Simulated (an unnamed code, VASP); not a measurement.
# Te2Mo: VASP beside the unnamed code, part 2 of 2

One calculation is typed for both programs; each brings its own data sets. How far apart do they land? The cell is taken from a series of runs on this material, whose earlier steps may have relaxed, scaled, displaced or heated it; both programs get it as it stands.

VASP 6.6.1 and the unnamed code.

So far: The structure; VASP: zone-centre phonons, PBEsol.

### Step 3. The unnamed code: zone-centre phonons, PBEsol

Level of this step: the unnamed code beside VASP: Kohn-Sham DFT, plane waves, PBEsol (unnamed code).

The unnamed code runs on its PAW soft_1 files.

The same cell, functional, mesh and smearing now go to the unnamed code, which takes its cutoff from its data sets.

The input, input.yaml:

```yaml
crystal:
  lattice:
    - [3.5667869402, 0.0, 0.0]
    - [-1.7833934701, 3.0889281001, 0.0]
    - [0.0, 0.0, 30.424]
  atoms:
    - { symbol: Mo, position: [0.0, 0.0, 0.328687878] }
    - { symbol: Te, position: [0.3333333333, 0.6666666667, 0.3878514154] }
    - { symbol: Te, position: [0.6666666667, 0.3333333333, 0.2695243406] }
  periodic: [true, true, false]
kpoints:
  mp_grid: { grid: [15, 15, 1] }
hamiltonian:
  xc: pbesol
  pseudopotentials: { kind: paw, paw: { folder: soft_1 }, xc_functional: pbe }
scf:
  occupations: { method: methfessel_paxton, width: 0.2 }
output:
  eigenvalues: true
phonons:
  method: dfpt
```

On the command line:

```bash
$ dft run input.yaml --threads 4 --pin off --max-ram 16384MiB --backend cpu --events-out ev --progress --plain --runs-dir out
```

Numbers of over 12 decimals in the logs are rounded to 6 here.

Output:

```text
Warning: crystal.symmetry: narrowed to the stabiliser of the run's FFT grids — unitary ops 12 → 6. A phonons.method: dfpt run fills in the rows of the dynamical matrix that it does not solve by its symmetry operations, which is exact only for operations that map its FFT grids onto themselves: filled in by any other, the frequencies could depend on the order in which like atoms are typed, or, by more than the grids' own error, on where the crystal sits among the grids' points. Excluded: 6 operations. The run can therefore solve more perturbations, solve them on more k-points, or both, and cost more. [rest of the remark cut]
Engine: dft, aarch64-unknown-linux-gnu
Pseudopotentials: kind: paw
Pseudopotential: Mo, paw, valence charge 14, recommended cutoff 420 eV (normal), soft_1/Mo.paw
Pseudopotential: Te, paw, valence charge 16, recommended cutoff 420 eV (normal), soft_1/Te.paw
Functional definition: PBEsol
  exchange = pbesol_x
  correlation = pbesol_c
Crystal: 3 atoms, lattice volume = 335.198 Å³
Basis set: ecut = 420 eV, 6455 PW (Γ), exchange–correlation on 48×48×432 points (8 copies of the dense FFT grid, shifted against one another)
Bands: 28, of which v1, the nominal top of the filled ones, is band 23 counted from 1 (22 counted from 0)
Symmetry: 12 space group operations
k-points: 64 of 225 (irreducible under 2 space group operations, time reversal used)
Non-local potential: Mo, projectors of the file, l = 0: 3, l = 1: 2, l = 2: 2, l = 3: 1
Non-local potential: Te, projectors of the file, l = 0: 2, l = 1: 2, l = 2: 2, l = 3: 1
PAW form: soft (Blöchl's): semilocal exchange-correlation on the pseudo side does not see the compensation charge
PAW frozen core: Mo, regenerated for the run's functional, and the local potential with it (the file was generated under x = pbe(κ = 0.804, μ = 0.219515), c = pbe(β = 0.066725))
PAW frozen core: Te, regenerated for the run's functional, and the local potential with it (the file was generated under x = pbe(κ = 0.804, μ = 0.219515), c = pbe(β = 0.066725))
PAW one-centre angular grid: Mo, 590 points (default); XC on 64 Gauss nodes
PAW one-centre angular grid: Te, 590 points (default); XC on 64 Gauss nodes
Initial density: superposition of atomic densities (neutral atoms: chi_scale 0, normalization atom)
Initial wavefunctions: pseudopotential atomic-orbital guess
Functional: x = pbesol(κ = 0.804, μ = 0.123457), c = pbesol(β = 0.046)
SCF iter   1: F=—  HF=-18701.646286 eV  |F-HF|=—  |Δ(HF+E_count)|=         —  Δρ=2.44e-2  dr2=2.80e0  ethr=3.10e-3  ⟨swp⟩=14.6  Hψ=13560  notcnv=0
preconditioner: auto → LDOS  [metal: Δε(μ)=0.054 eV  Ē_g=7.547 eV  σ=0.200 eV  W_gap=0.22  n_scr=18 (ndim 8)  ℏωp=8.6 eV  f_vac=0.740  D(μ)=1.23/eV (n_scr^D=6)  β→1.0]
SCF iter   2: F=—  HF=-18701.281283 eV  |F-HF|=—  |Δ(HF+E_count)|=   3.65e-1  S|Δr|=    0.00e0  Δρ=1.89e-2  dr2=1.64e0  ethr=3.10e-3  ⟨swp⟩=4.0  Hψ=4988  notcnv=0
SCF iter   3: F=—  HF=-18700.905802 eV  |F-HF|=—  |Δ(HF+E_count)|=   3.75e-1  S|Δr|=    0.00e0  Δρ=3.56e-3  dr2=6.86e-2  ethr=3.10e-3  ⟨swp⟩=4.0  Hψ=4687  notcnv=0
SCF iter   4: F=—  HF=-18700.894974 eV  |F-HF|=—  |Δ(HF+E_count)|=   1.08e-2  S|Δr|=    0.00e0  Δρ=6.77e-4  dr2=1.69e-3  ethr=1.49e-4  ⟨swp⟩=3.2  Hψ=3545  notcnv=0
SCF iter   5: F=—  HF=-18700.894568 eV  |F-HF|=—  |Δ(HF+E_count)|=   4.06e-4  S|Δr|=    0.00e0  Δρ=2.35e-4  dr2=4.69e-4  ethr=3.67e-6  ⟨swp⟩=3.5  Hψ=4307  notcnv=0
SCF iter   6: F=—  HF=-18700.894540 eV  |F-HF|=—  |Δ(HF+E_count)|=   2.86e-5  S|Δr|=    0.00e0  Δρ=4.94e-5  dr2=8.77e-6  ethr=1.02e-6  ⟨swp⟩=3.6  Hψ=3625  notcnv=0
SCF iter   7: F=—  HF=-18700.894551 eV  |F-HF|=—  |Δ(HF+E_count)|=   1.16e-5  S|Δr|=    0.00e0  Δρ=1.31e-5  dr2=3.91e-7  ethr=1.91e-8  ⟨swp⟩=3.8  Hψ=4150  notcnv=0
SCF iter   8: F=—  HF=-18700.894641 eV  |F-HF|=—  |Δ(HF+E_count)|=   8.91e-5  S|Δr|=    0.00e0  Δρ=2.37e-6  dr2=1.60e-8  ethr=8.50e-10  ⟨swp⟩=4.3  Hψ=4472  notcnv=0
SCF iter   9: F=—  HF=-18700.894641 eV  |F-HF|=—  |Δ(HF+E_count)|=   4.70e-8  S|Δr|=    0.00e0  Δρ=5.25e-7  dr2=9.25e-10  ethr=3.49e-11  ⟨swp⟩=3.9  Hψ=4332  notcnv=0
SCF iter  10: F=—  HF=-18700.894641 eV  |F-HF|=—  |Δ(HF+E_count)|=   3.94e-9  S|Δr|=    0.00e0  Δρ=1.22e-7  dr2=4.83e-11  ethr=2.01e-12  ⟨swp⟩=3.3  Hψ=3841  notcnv=0
SCF iter  11: F=-18700.894641 eV  HF=-18700.894641 eV  |F-HF|=6.91e-11  |Δ(HF+E_count)|=  9.97e-10  S|Δr|=    0.00e0  Δρ=2.70e-8  dr2=2.94e-12  ethr=1.00e-12  ⟨swp⟩=16.8  Hψ=14801  notcnv=0
SCF 1 converged in 11 iterations: F = -18700.894641 eV  dr2 = 2.94e-12
  greatest PAW one-centre occupation: 0.998 electrons in one spin orbital (limit 2), on the Mo atom at site 0 (counted from 0), in its partial waves of l = 0
DFPT response loops at Γ: preconditioner auto → none (partly filled bands, converged f_vac=0.745); β = 0.50; Broyden in place of MSR1
SCF converged after 11 iterations
Stability not checked: this state was not tested for a lower state beside it, because cold or Methfessel-Paxton smearing, or corrected tetrahedra, fill the levels in a way that the test cannot read (fill_not_monotonic; see scf.lower_state_search)
Free energy (F): -18700.894641 eV
Harris-Foulkes:  -18700.894641 eV  (|F-HF|=6.91e-11)
Internal energy: -18700.899796 eV  (E = F + TS)
E sigma→0 (E₀):  -18700.895929 eV
Entropy (-TS):   0.005155 eV (1.718 meV/atom)
Fermi energy:    -4.255943 eV
Step filling:    the computed levels leave a gap of 0.0000 eV = 0.0 smearing widths at the electron count; against every level under it full and every level over it empty, smearing changes F+E_penalty+E_count by +1.163 meV and its σ→0 estimate by -0.126 meV
--- Per-component energies (eV) ---
  E_band       = -1364.570477
  E_kinetic    = 766.573088
  E_local      = -104428.668473  (includes V_loc(G=0)·N_el)
  E_nonlocal   = 288.910618
  E_hartree    = 51692.788773
  E_xc         = -417.252081
  E_vxc        = -421.711824  (∫ρ·V_xc dr)
  E_paw        = -12342.824189  (= ΣΔE_a)
  E_vpaw       = -955.251398  (= ΣTr[D̂ρ^β])
  E_aug_tail   = 0.000215  (compensation charges beyond the density's cutoff)
  E_ewald      = 45738.613330
  E_core_change = 0.958922  (= ΣΔE_core)
  E_smearing   = 0.005155  (= −TS)
  E_closure    = -0.000000  (closes the sum)
  Σ components = -18700.894641   (vs F -18700.894641, Δ=0.00e0)
--- Band table (eV; the first three rows and the last of 64) ---
  k-point 0: bands = [... 19 lower, -6.8164, -5.3982, -5.1927, -5.1927, -3.2134, -3.2134, -0.8413, -0.8413, ... 1 higher]
  k-point 1: bands = [... 19 lower, -6.5130, -5.4534, -5.2943, -5.2838, -3.4319, -3.1694, -1.2812 (-1.2812°), -0.9453, ... 1 higher]
  k-point 2: bands = [... 19 lower, -6.3515, -5.8679, -5.4796, -5.3575, -3.7481, -3.1164, -2.0400, -1.1579, ... 1 higher]
  k-point 63: bands = [... 19 lower, -7.7846, -7.5464, -6.7184, -4.5818, -4.1800, -3.4261, -2.9432, -1.2710, ... 1 higher]
  ° read free of the cell's end (the report's vacuum.weakly_bound_levels)
--- Phonons (Γ-DFPT): 6 representative perturbations + reference, on 64 of 225 k-points (Σ response iterations 30) ---
  ASR residual: 5.930e-5 → 0.000e0 eV/Å²; symmetrization residual: 5.438e-5 eV/Å²
  The last average, over the group as it would stand without the narrowing to the FFT grids, took up to 7.222e-6 eV/Å² of the zone centre's force constants
  ASR residual per site (eV/Å²): 5.93e-5 4.57e-5 2.93e-5
  Γ frequencies (cm⁻¹): 0.00 0.00 0.00 112.30 112.30 157.05 165.81 165.81 252.66
  non-analytic LO–TO correction: not included (Born effective charges unavailable; polar crystals: no LO–TO splitting at Γ)
```

Wall time 2.4 min (4 threads of Arm Neoverse V1, shared host); peak memory 2.1 GiB.

### Step 4. Differences

Known differences besides the potentials themselves: the unnamed code cuts the interaction across the vacuum, VASP repeats the sheet with a dipole correction (LDIPOL); the data sets hold 46 valence electrons in the unnamed code (on its PAW soft_1 files) and 26 in VASP; the cutoff is 420 eV in the unnamed code and 500 eV in VASP; the unnamed code makes its cores anew for this functional, VASP keeps those of its PBE data sets. Total energies have different zeros and are not compared.

Compared:

| quantity | unnamed code | VASP | difference |
| --- | --- | --- | --- |
| frequency 1 of the sorted lists (cm⁻¹) | 0.0 | -115.0 | +115.0 |

That frequency is where the two lists differ most. Here are all the zone-centre modes by rising frequency (cm⁻¹; imaginary ones negative). Three are rigid translations and should lie at zero:

| program | modes |
| --- | --- |
| unnamed code | 0.0, 0.0, 0.0, 112.3, 112.3, 157.1, 165.8, 165.8, 252.7 |
| VASP | -115.0, 0.0, 0.0, 112.4, 112.4, 157.6, 165.7, 165.7, 355.0 |

Not compared: the zone-centre modes one by one (VASP has an acoustic mode far from zero). Where the cell holds vacuum, a pressure given here is an average over it and none of the material.

### Step 5. Further runs

Further runs change the set-up of one program: the unnamed code's method, potentials or start, or VASP's data sets, cutoff or form of LDA. The table gives that difference for each run.

| run | frequency 1 of the sorted lists (cm⁻¹) |
| --- | --- |
| as above | 115 |
| VASP with the data sets Mo and Te_sv_GW and a cutoff of 600 eV | 352 |

### Step 6. What came out

```json
{
 "difference in frequency 1 of the sorted lists (zone-centre phonons, PBEsol)": "115 cm⁻¹"
}
```

**Reading.** The difference in frequency 1 of the sorted lists is 115 cm⁻¹ (zone-centre phonons, PBEsol). The data sets hold unlike numbers of valence electrons (46 in the unnamed code and 26 in VASP), so part of the differences may come from the potentials. Zone-centre phonons, PBEsol, VASP with the data sets Mo and Te_sv_GW and a cutoff of 600 eV: the difference in frequency 1 of the sorted lists goes from 115 to 352 cm⁻¹. Such differences can come from data sets, numerical settings and the points named under the comparisons, not from the functional's error against experiment.

### A fault in the set-up: the dipole correction in a response run

The main run discussed here is from an earlier part, so its input isn't shown above.

The input of VASP's phonon run of Te2Mo at PBEsol combines linear response (IBRION = 8) with the dipole correction (LDIPOL). VASP doesn't warn of that, but in this version the combination can spoil the modes that move atoms along the normal. The modes show it: a free slab can be moved in any direction at no cost, so three of them must be zero, yet only two lie within 10 cm⁻¹ of zero.

The rerun leaves the dipole correction out. Changes to INCAR:

```diff
-LDIPOL = .TRUE.
-IDIPOL = 3
-DIPOL = 0.5 0.5 0.329
-LVHAR = .TRUE.
-KPAR = 2
+KPAR = 8
```

KPAR shares the k points among the ranks. Before and after:

| run | LDIPOL |
| --- | --- |
| first run | on |
| rerun | off |
| finite displacements | on |

The modes in cm⁻¹, with imaginary ones negative and each column sorted, so that a row need not be the same vibration throughout:

| no. | first run | rerun | finite displacements | unnamed code, unchanged |
| --- | --- | --- | --- | --- |
| 1 | -115.0 | -0.1 | 0.0 | 0.0 |
| 2 | 0.0 | 0.0 | 0.0 | 0.0 |
| 3 | 0.0 | 0.0 | 0.0 | 0.0 |
| 4 | 112.4 | 112.4 | 112.3 | 112.3 |
| 5 | 112.4 | 112.4 | 112.3 | 112.3 |
| 6 | 157.6 | 157.5 | 157.5 | 157.1 |
| 7 | 165.7 | 165.7 | 165.7 | 165.8 |
| 8 | 165.7 | 165.7 | 165.7 | 165.8 |
| 9 | 355.0 | 253.5 | 253.5 | 252.7 |

Finite displacements (IBRION = 6) are an independent check, and do work with the dipole correction. Row by row, the rerun and that check differ by at most 0.1 cm⁻¹. The first run was on 2 MPI ranks of Intel Xeon 6975P-C (Granite Rapids), shared host. The new runs used another build of VASP 6.6.1, on 8 MPI ranks of AMD EPYC (Zen 3) in a virtual machine, shared host.

The same test was made on these other runs of the study (modes are numbered from the lowest):

| run | quantity | first | rerun |
| --- | --- | --- | --- |
| PBEsol phonon run, Mo + Te_sv_GW | mode 1 (cm⁻¹) | -352.0 | -0.8 |
|  | mode 9 (cm⁻¹) | 580.1 | 253.1 |

The run with the data sets Mo and Te_sv_GW had the dipole correction on too, so the difference in frequency given for it above doesn't measure what the data sets change. Row by row, its rerun and the unnamed code differ by at most 3.7 cm⁻¹.

Row by row, the first run and the rerun differ most at no. 1 (-115.0 against -0.1 cm⁻¹) and no. 9 (355.0 against 253.5 cm⁻¹). Row by row, the rerun and the unnamed code differ by at most 0.9 cm⁻¹. These values supersede the first ones. Other numbers and conclusions that rest on the first run may be off too.

[Lines on the potential files, build, host, timing and source positions are cut from VASP's logs without a mark.]

[Logs are printed without paths, hosts, clocks, repeated set-up lines and the standing remarks that a program may print on its own settings, such as how far it seeks lower states.]

[Hosts, paths, dates, database ids (printed as entryN), source tags and the programs' standing remarks are cut or masked in the printed files.]

[VASP runs that did not converge can be left out without a line of their own.]
